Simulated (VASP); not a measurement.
# LiSe4 (P4/mmm) in VASP: notebook

LiSe4 is run at these levels: PBE+D3(BJ); tasks: relaxation of cell and atoms, single point.

Everything below comes from runs of VASP 6.6.1. Logs are shortened: lines on timing, memory, paths and dates and some standing lists are left out, and cuts for length are marked.

## (1) The cell of the first run

It takes space group P4/mmm (No. 123, tetragonal). Conventional cell: a = 5.378 Å, b = 5.378 Å, c = 2.673 Å, α = 90.00°, β = 90.00°, γ = 90.00°. Li (site symmetry 4/mmm) has 8 Se at 2.32 Å and 2 Li at 2.67 Å within 3.1 Å. Within 3.1 Å of Se (site symmetry m2m) lie 2 Li at 2.32 Å and 6 Se at 2.67 to 2.69 Å.

## (2) Relaxation of cell and atoms, PBE+D3(BJ)

File INCAR:

```
SYSTEM = LiSe4
PREC = Accurate ; ENCUT = 600
EDIFF = 1E-7 ; ISMEAR = 0
SIGMA = 0.1 ; LREAL = .FALSE.
LASPH = .TRUE. ; NELM = 100
ALGO = Fast ; ISIF = 3
LWAVE = .FALSE. ; LCHARG = .FALSE.
GGA = PE ; IVDW = 12
IBRION = 2 ; NSW = 90
EDIFFG = -0.04
```

File KPOINTS:

```
Automatic mesh
0
G
  4 4 6
  0 0 0
```

File POSCAR:

```
LiSe4
1.0
    5.3775240000      0.0000000000      0.0000000000
    0.0000000000      5.3775240000      0.0000000000
    0.0000000000      0.0000000000      2.6730173600
Li Se
1 4
Direct
    0.5000000000      0.5000000000      0.5000000000
    0.2500000000      0.7500000000      0.0000000000
    0.2500000000      0.2500000000      0.0000000000
    0.7500000000      0.7500000000      0.0000000000
    0.7500000000      0.2500000000      0.0000000000
```

Potentials or basis: VASP PAW PBE potentials, release 64 (Li_sv, Se).

Run with:

```console
> cat potpaw_PBE.64/Li_sv/POTCAR potpaw_PBE.64/Se/POTCAR > POTCAR
> mpirun -np 1 vasp_std > vasp.out
```

OUTCAR:

```text
SYSTEM = LiSe4
   PREC = Accurate
   ENCUT = 600
   EDIFF = 1E-7
   ISMEAR = 0
   LREAL = .FALSE.
   LASPH = .TRUE.
   NELM = 100
   ISIF = 3
   GGA = PE
   IVDW = 12
   IBRION = 2
   NSW = 90
   EDIFFG = -0.04
 IVDW          = 12

 ion  position               nearest neighbor table
   1  0.500  0.500  0.500-   2 2.32   3 2.32   4 2.32   5 2.32   2 2.32   3 2.32   4 2.32   5 2.32

   2  0.250  0.750  0.000-   1 2.32   1 2.32   4 2.69   3 2.69   3 2.69   4 2.69
   3  0.250  0.250  0.000-   1 2.32   1 2.32   5 2.69   2 2.69   2 2.69   5 2.69
   4  0.750  0.750  0.000-   1 2.32   1 2.32   5 2.69   2 2.69   5 2.69   2 2.69
   5  0.750  0.250  0.000-   1 2.32   1 2.32   4 2.69   3 2.69   4 2.69   3 2.69

  LATTYP: Found a simple tetragonal cell.
 ALAT       =     5.3775240000
 C/A-ratio  =     0.4970721395

  Lattice vectors:

 A1 = (   5.3775240000,   0.0000000000,   0.0000000000)
 A2 = (   0.0000000000,   5.3775240000,   0.0000000000)
 A3 = (   0.0000000000,   0.0000000000,   2.6730173600)

Analysis of symmetry for initial positions (statically):
=====================================================================
 Subroutine PRICEL returns:
 Original cell was already a primitive cell.

 Routine SETGRP: Setting up the symmetry group for a
 simple tetragonal supercell.

 Subroutine GETGRP returns: Found 16 space group operations
 (whereof 16 operations were pure point group operations)
 out of a pool of 16 trial point group operations.

The static configuration has the point symmetry D_4h.

Analysis of symmetry for dynamics (positions and initial velocities):
=====================================================================
 Subroutine PRICEL returns:
 Original cell was already a primitive cell.

 Routine SETGRP: Setting up the symmetry group for a
 simple tetragonal supercell.

 Subroutine GETGRP returns: Found 16 space group operations
 (whereof 16 operations were pure point group operations)
 out of a pool of 16 trial point group operations.

The dynamic configuration has the point symmetry D_4h.

 Subroutine INISYM returns: Found 16 space group operations
 (whereof 16 operations are pure point group operations),
 and found     1 'primitive' translations

----------------------------------------------------------------------------------------

                                     Primitive cell

  volume of cell :      77.2977

  direct lattice vectors                    reciprocal lattice vectors
     5.377524000  0.000000000  0.000000000     0.185959189  0.000000000  0.000000000
     0.000000000  5.377524000  0.000000000     0.000000000  0.185959189  0.000000000
     0.000000000  0.000000000  2.673017360     0.000000000  0.000000000  0.374109056

  length of vectors
     5.377524000  5.377524000  2.673017360     0.185959189  0.185959189  0.374109056

  position of ions in fractional coordinates (direct lattice)
     0.500000000  0.500000000  0.500000000
     0.250000000  0.750000000  0.000000000
     0.250000000  0.250000000  0.000000000
     0.750000000  0.750000000  0.000000000
     0.750000000  0.250000000  0.000000000

  ion indices of the primitive-cell ions
   primitive index   ion index
                 1           1
                 2           2
                 3           3
                 4           4
                 5           5

----------------------------------------------------------------------------------------

 KPOINTS: Automatic mesh

Automatic generation of k-mesh.
 Grid dimensions read from file:
 generate k-points for:    4    4    6

 Generating k-lattice:

  Cartesian coordinates                     Fractional coordinates (reciprocal lattice)
     0.046489797  0.000000000  0.000000000     0.250000000  0.000000000  0.000000000
     0.000000000  0.046489797  0.000000000     0.000000000  0.250000000  0.000000000
     0.000000000  0.000000000  0.062351509     0.000000000  0.000000000  0.166666667

  Length of vectors
     0.046489797  0.046489797  0.062351509

  Shift w.r.t. Gamma in fractional coordinates (k-lattice)
     0.000000000  0.000000000  0.000000000

 Subroutine IBZKPT returns following result:
 ===========================================

 Found     24 irreducible k-points:

 Following reciprocal coordinates:
            Coordinates               Weight
  0.000000  0.000000  0.000000      1.000000
  0.250000  0.000000  0.000000      4.000000
  0.500000  0.000000  0.000000      2.000000
  0.250000  0.250000  0.000000      4.000000
  0.500000  0.250000  0.000000      4.000000
  0.500000  0.500000  0.000000      1.000000
[... 16 lines left out ...]
  0.500000  0.250000  0.500000      4.000000
  0.500000  0.500000  0.500000      1.000000
   k-points           NKPTS =     24   k-points in BZ     NKDIM =     24   number of bands    NBANDS=     17
   number of dos      NEDOS =    301   number of ions     NIONS =      5
   total plane-waves  NPLWV =  55296
   dimension x,y,z NGX =    48 NGY =   48 NGZ =   24
   dimension x,y,z NGXF=    96 NGYF=   96 NGZF=   48
   ions per type =               1   4
   NGX,Y,Z   is equivalent  to a cutoff of  14.84, 14.84, 14.93 a.u.
   NGXF,Y,Z  is equivalent  to a cutoff of  29.68, 29.68, 29.85 a.u.
 SYSTEM =  LiSe4
   PREC   = accura    normal or accurate (medium, high low for compatibility)
   ISTART =      0    job   : 0-new  1-cont  2-samecut
   ICHARG =      2    charge: 1-file 2-atom 10-const
   ISPIN  =      1    spin polarized calculation?
   LNONCOLLINEAR =      F non collinear calculations
   LSORBIT =      F    spin-orbit coupling
   LASPH  =      T    aspherical Exc in radial PAW
   ENCUT  =  600.0 eV  44.10 Ry    6.64 a.u.  10.74 10.74  5.34*2*pi/ulx,y,z
   NELM   =    100;   NELMIN=  2; NELMDL= -5     # of ELM steps
   EDIFF  = 0.1E-06   stopping-criterion for ELM
   LREAL  =      F    real-space projection
   EDIFFG = -.4E-01   stopping-criterion for IOM
   NSW    =     90    number of steps for IOM
   IBRION =      2    ionic relax: 0-MD 1-quasi-New 2-CG
   NFREE  =      1    steps in history (QN), initial steepest desc. (CG)
   ISIF   =      3    stress and relaxation
   ISYM   =      2    0-nonsym 1-usesym 2-fastsym
   POTIM  = 0.5000    time-step for ionic-motion
   TEBEG  =    0.0;   TEEND  =   0.0 temperature during run
   PSTRESS=    0.0 pullay stress
   NELECT =      27.0000    total number of electrons
   NUPDOWN=      -1.0000    fix difference up-down
   EMIN   =  10.00;   EMAX   =-10.00  energy-range for DOS
   EFERMI =   0.00;   METHOD = LEGACY
   ISMEAR =     0;   SIGMA  =   0.10  broadening in eV -4-tet -1-fermi 0-gaus
   EFERMI_NEDOS =   21; number of points for ismear=-14 and -15
   IALGO  =     68    algorithm
   IMIX   =      4    mixing-type and parameters
     AMIX     =   0.40;   BMIX     =  1.00
     AMIX_MAG =   1.60;   BMIX_MAG =  1.00
  volume/ion in A,a.u.               =      15.46       104.33
  Fermi-wavevector in a.u.,A,eV,Ry     =   1.152941  2.178743 18.085871  1.329274
  Thomas-Fermi vector in A             =   2.289589
   LORBIT       =      0    0 simple, 1 ext, 2 COOP (PROOUT), +10 PAW based schemes
   GGA     = PE    functional components
   LHFCALC =     F    Hartree Fock is set to
   AEXX    =    0.0000 exact exchange contribution
   IVDW    =    12    specifies the selected vdW correction
   LEPSILON=     F    determine dielectric tensor
   LRPA    =     F    only Hartree local field effects (RPA)
 conjugate gradient relaxation of ions
 non-spin polarized calculation
 RMM-DIIS sequential band-by-band and
 Gauss-broadening in eV      SIGMA  =   0.10
  energy-cutoff  :      600.00
  volume of cell :       77.30
 maximum number of plane-waves:      2624
 NGX is ok and might be reduce to    48
   NGX = 21   NGY = 21   NGZ = 11

--------------------------------------- Ionic step        1  -------------------------------------------

 number of electron      26.9999989 magnetization

 Free energy of the ion-electron system (eV)
  ---------------------------------------------------
  ext. energy  EPLUGINS =         0.00000000
  ---------------------------------------------------
  free energy    TOTEN  =       -13.63639551 eV

  energy without entropy =      -13.62016088  energy(sigma->0) =      -13.62827819

 E-fermi :   7.7875     XC(G=0): -10.9664

 val. band max:        7.6734000295   @ k =   0.2500   0.0000   0.1667
 cond. band min:       7.8334001650   @ k =   0.2500   0.2500   0.0000
 fundamental gap:      0.1600001355
 Fermi energy:         7.7874969541

 k-point     1 :       0.0000    0.0000    0.0000
  band No.  band energies     occupation
      1     -38.9722      2.00000
      2     -10.1467      2.00000
      3      -7.6403      2.00000
      4      -7.6403      2.00000
      5      -4.7993      2.00000
      6      -1.1134      2.00000
[... 9 lines left out ...]
     16      10.9388      0.00000
     17      10.9667      0.00000
[... 580 lines left out ...]
  FREE ENERGIE OF THE ION-ELECTRON SYSTEM (eV)
  ---------------------------------------------------
  free  energy   TOTEN  =       -18.0277330816 eV

  energy  without entropy=      -18.0212476139  energy(sigma->0) =      -18.02449035

 E-fermi :   4.5715     XC(G=0):  -9.6905

 val. band max:        4.5651353208   @ k =   0.5000   0.2500   0.5000
 cond. band min:       4.6419806148   @ k =   0.2500   0.2500   0.1667
 fundamental gap:      0.0768452940
 Fermi energy:         4.5715151021

 k-point     1 :       0.0000    0.0000    0.0000
  band No.  band energies     occupation
      1     -41.5462      2.00000
      2     -11.8331      2.00000
      3      -8.7878      2.00000
      4      -8.7878      2.00000
      5      -5.5101      2.00000
      6      -3.0967      2.00000
[... 9 lines left out ...]
     16       9.7367      0.00000
     17       9.8386      0.00000
[... 443 lines left out ...]
      1     -41.5441      2.00000
      2      -9.9864      2.00000
      3      -9.0496      2.00000
      4      -9.0496      2.00000
      5      -8.2656      2.00000
      6       0.1914      2.00000
[... 9 lines left out ...]
     16       3.6418      2.00000
     17       3.7598      2.00000

[... ionic steps 4 to 19 ...]

--------------------------------------- Ionic step       20  -------------------------------------------

 number of electron      27.0000008 magnetization

------------------------ aborting loop because EDIFF is reached ----------------------------------------

 Edisp (eV)   -1.66336

 E8    (eV) :    -0.6804
[... 75 lines left out ...]
  energy  without entropy=      -18.7950297093  energy(sigma->0) =      -18.79833784

--------------------------------------- Ionic step       22  -------------------------------------------

 number of electron      27.0000009 magnetization

 Free energy of the ion-electron system (eV)
  ---------------------------------------------------
  ext. energy  EPLUGINS =         0.00000000
  ---------------------------------------------------
  free energy    TOTEN  =       -17.14077083 eV

  energy without entropy =      -17.13397788  energy(sigma->0) =      -17.13737435

 E-fermi :   3.4390     XC(G=0):  -9.2908

 val. band max:        3.3399445777   @ k =   0.5000   0.0000   0.0000
 cond. band min:       3.4513085093   @ k =   0.5000   0.2500   0.0000
 fundamental gap:      0.1113639317
 Fermi energy:         3.4389889450

 k-point     1 :       0.0000    0.0000    0.0000
  band No.  band energies     occupation
      1     -42.4473      2.00000
      2     -12.0247      2.00000
      3      -9.3389      2.00000
      4      -9.3389      2.00000
      5      -6.5094      2.00000
      6      -3.3711      2.00000
[... 9 lines left out ...]
     16       7.0686      0.00000
     17       8.4597      0.00000
[... 494 lines left out ...]
  FREE ENERGIE OF THE ION-ELECTRON SYSTEM (eV)
  ---------------------------------------------------
  free  energy   TOTEN  =       -18.8022176482 eV

  energy  without entropy=      -18.7954246970  energy(sigma->0) =      -18.79882117

 reached required accuracy - stopping structural energy minimisation
```

It took 23 min on 1 thread of Intel Xeon Platinum 8259CL at 2.50GHz (Skylake/Cascade Lake), shared host; peak memory 0.26 GiB.

What came out:

| Property | Result |
| --- | --- |
| Free energy | -18.8022 eV |
| Relaxed volume | 21.74 Å³/atom |
| Relaxed cell | a = 5.407 Å, b = 5.407 Å, c = 3.718 Å, α = 90.00°, β = 90.00°, γ = 90.00° |
| Space group after relaxing (to 0.1 Å) | P4/mmm (No. 123) |
| Energy gained by relaxing | 554.0 meV/atom |
| Ionic steps | 22 |
| Pressure after relaxing | 0.0 GPa |
| Largest force after relaxing | 0.027 eV/Å |
| Dispersion energy per atom | -0.332 eV |

Forces in eV/Å, atoms in the order of the input:
```
Li   0.000  0.000  0.000
Se   0.019 -0.019  0.000
Se   0.019  0.019  0.000
Se  -0.019 -0.019  0.000
Se  -0.019  0.019  0.000
```

Step by step:
```tsv
step	energy change (eV)	largest force (eV/Å)	pressure (GPa)	volume (Å³)
1	0.0000	1.4184	30.46	77.30
2	-1.7109	0.1636	-6.71	114.93
3	-1.9957	0.3016	-0.76	101.12
4	-1.9960	0.2915	-1.13	101.72
5	-2.1324	0.1269	-0.43	100.79
6	-2.4535	0.6699	4.96	97.30
7	-2.3558	1.0826	8.90	95.61
8	-2.4554	0.7670	5.73	96.93
9	-2.5031	0.8412	5.77	97.73
10	-2.5384	0.8180	5.91	98.90
11	-2.5089	0.9689	6.66	101.09
12	-2.5465	0.8244	6.07	99.69
13	-2.6338	0.6628	4.21	101.89
14	-2.7454	0.3161	-0.04	108.12
15	-2.7474	0.2767	-0.54	109.02
16	-2.7474	0.2685	-0.65	109.21
17	-2.7544	0.2306	-0.53	109.10
18	-2.7676	0.1120	-0.14	108.78
19	-2.7561	0.1460	0.88	108.10
20	-2.7696	0.0456	0.11	108.59
21	-2.7696	0.0409	0.12	108.58
22	-2.7702	0.0270	0.00	108.71
```

Final structure:
```
Li Se
1.0
     5.40715    0.00000    0.00000
     0.00000    5.40715    0.00000
     0.00000    0.00000    3.71823
Li Se
1 4
Direct
  0.50000 0.50000 0.50000
  0.24243 0.75757 0.00000
  0.24243 0.24243 0.00000
  0.75757 0.75757 0.00000
  0.75757 0.24243 0.00000
```

Caveat: the k points lie up to 0.29 Å⁻¹ apart in the final cell; the cutoff is under 1.25 times the usual one of these potentials, so pressure, stress and relaxed cells hold a basis-set (Pulay) error; the volume moved by over 15 % at a fixed basis, so the end points are rough; the highest band isn't always empty, so the run may have too few bands.

## (3) Single point, PBE+D3(BJ)

File INCAR:

```
PREC = Accurate ; ENCUT = 520
EDIFF = 1E-7 ; ISMEAR = 0
SIGMA = 0.1 ; LREAL = F
LASPH = T ; NELM = 100
ALGO = Normal ; ISIF = 2
LWAVE = F ; LCHARG = F
GGA = PE ; IVDW = 12
NBANDS = 22
```

File KPOINTS:

```
regular mesh
0
Gamma
  4 4 6
```

POSCAR is that of step 2.

Potentials or basis: VASP PAW PBE potentials, release 64 (Li_sv, Se).

Run with:

```console
> cat potpaw_PBE.64/Li_sv/POTCAR potpaw_PBE.64/Se/POTCAR > POTCAR
> mpirun -np 1 vasp_std > vasp.out
```

Run time: 41 s. Hardware: 1 thread of Intel Xeon Platinum 8259CL at 2.50GHz (Skylake/Cascade Lake), shared host; peak memory 0.2 GiB.

It converged, with:

```yaml
Free_energy: -16.0307 eV
Largest_force: 1.420 eV/Å
Band_gap_on_the_k_mesh: zero (an odd number of electrons rules out a gap without spin polarisation)
Dispersion_energy_per_atom: -0.479 eV
```

Forces on the atoms (eV/Å):
```
Li   0.000  0.000  0.000
Se  -1.004  1.004  0.000
Se  -1.004 -1.004  0.000
Se   1.004  1.004  0.000
Se   1.004 -1.004  0.000
```

Levels at points of the mesh, in eV from the Fermi level:
| k point | band 9 | band 10 | band 11 | band 12 | band 13 | band 14 | band 15 | band 16 | band 17 | band 18 |
| --- | --- | --- | --- | --- | --- | --- | --- | --- | --- | --- |
| (0.00, 0.00, 0.00) | -6.85 | 0.91 | 0.91 | 1.04 | 1.67 | 2.75 | 3.15 | 3.15 | 3.18 | 4.95 |
| (0.50, 0.00, 0.00) | -4.82 | -2.90 | -2.55 | 1.61 | 1.69 | 1.99 | 2.17 | 3.83 | 4.04 | 4.83 |
| (0.50, 0.50, 0.00) | -3.87 | -3.79 | -3.66 | -3.59 | -3.59 | 2.31 | 2.89 | 2.89 | 3.06 | 8.36 |
| (0.00, 0.00, 0.50) | -6.89 | -6.33 | -4.54 | -4.47 | -4.47 | 1.44 | 2.03 | 3.02 | 3.02 | 3.61 |
| (0.50, 0.00, 0.50) | -6.13 | -5.68 | -5.63 | -2.76 | -2.46 | -0.39 | -0.27 | 1.94 | 2.91 | 3.71 |
| (0.50, 0.50, 0.50) | -6.94 | -2.32 | -2.20 | -2.20 | -1.92 | -1.64 | -1.26 | -1.01 | -1.01 | 5.26 |

Caveat: the k points lie up to 0.39 Å⁻¹ apart, too coarse for converged energies and pressures of a metal; the cutoff is under 1.25 times the usual one of these potentials, so pressure, stress and relaxed cells hold a basis-set (Pulay) error; forces of over 1 eV/Å act on the atoms, so gaps and moduli don't describe the material at rest.

In VASP's log, the TOTEN of an electronic step leaves out the dispersion correction, which the final TOTEN includes.

Checking the settings:

There is a warning in the output of one of the VASP runs behind these results (LiSe4, PBE+D3(BJ), 4×4×6 mesh):

```
Your highest band is occupied at some k-points! Unless you are
performing a calculation for an insulator or semiconductor, without
unoccupied bands, you have included TOO FEW BANDS!! Please increase
the parameter NBANDS in file INCAR to ensure that the highest band
is unoccupied at all k-points. It is always recommended to include
a few unoccupied bands to accelerate the convergence of
molecular-dynamics runs (even for insulators or semiconductors),
since the presence of unoccupied bands improves wavefunction
prediction and helps to suppress 'band-crossings'.
```

With 17 bands the highest one wasn't always empty. A run without an empty band can't tell whether further states should be occupied, and if they should, its results are off.

So the calculation was run again with this line in the INCAR, and nothing else changed:

```
NBANDS = 24
```

The warning no longer appears.

|  | first run | second run |
| --- | --- | --- |
| energy per atom, σ → 0 (eV) | -3.7598 | -3.7598 |
| relaxed volume per atom (Å³) | 21.74 | 21.74 |
| relaxed length of the first cell vector (Å) | 5.407 | 5.407 |
| relaxed length of the third cell vector (Å) | 3.718 | 3.718 |

Here the values hardly move, which could only be known by checking.

Both runs used VASP 6.6.1, the later one in a build with local bug fixes. The second took 17 min on one core of an Intel Xeon Platinum 8375C, on a shared host.
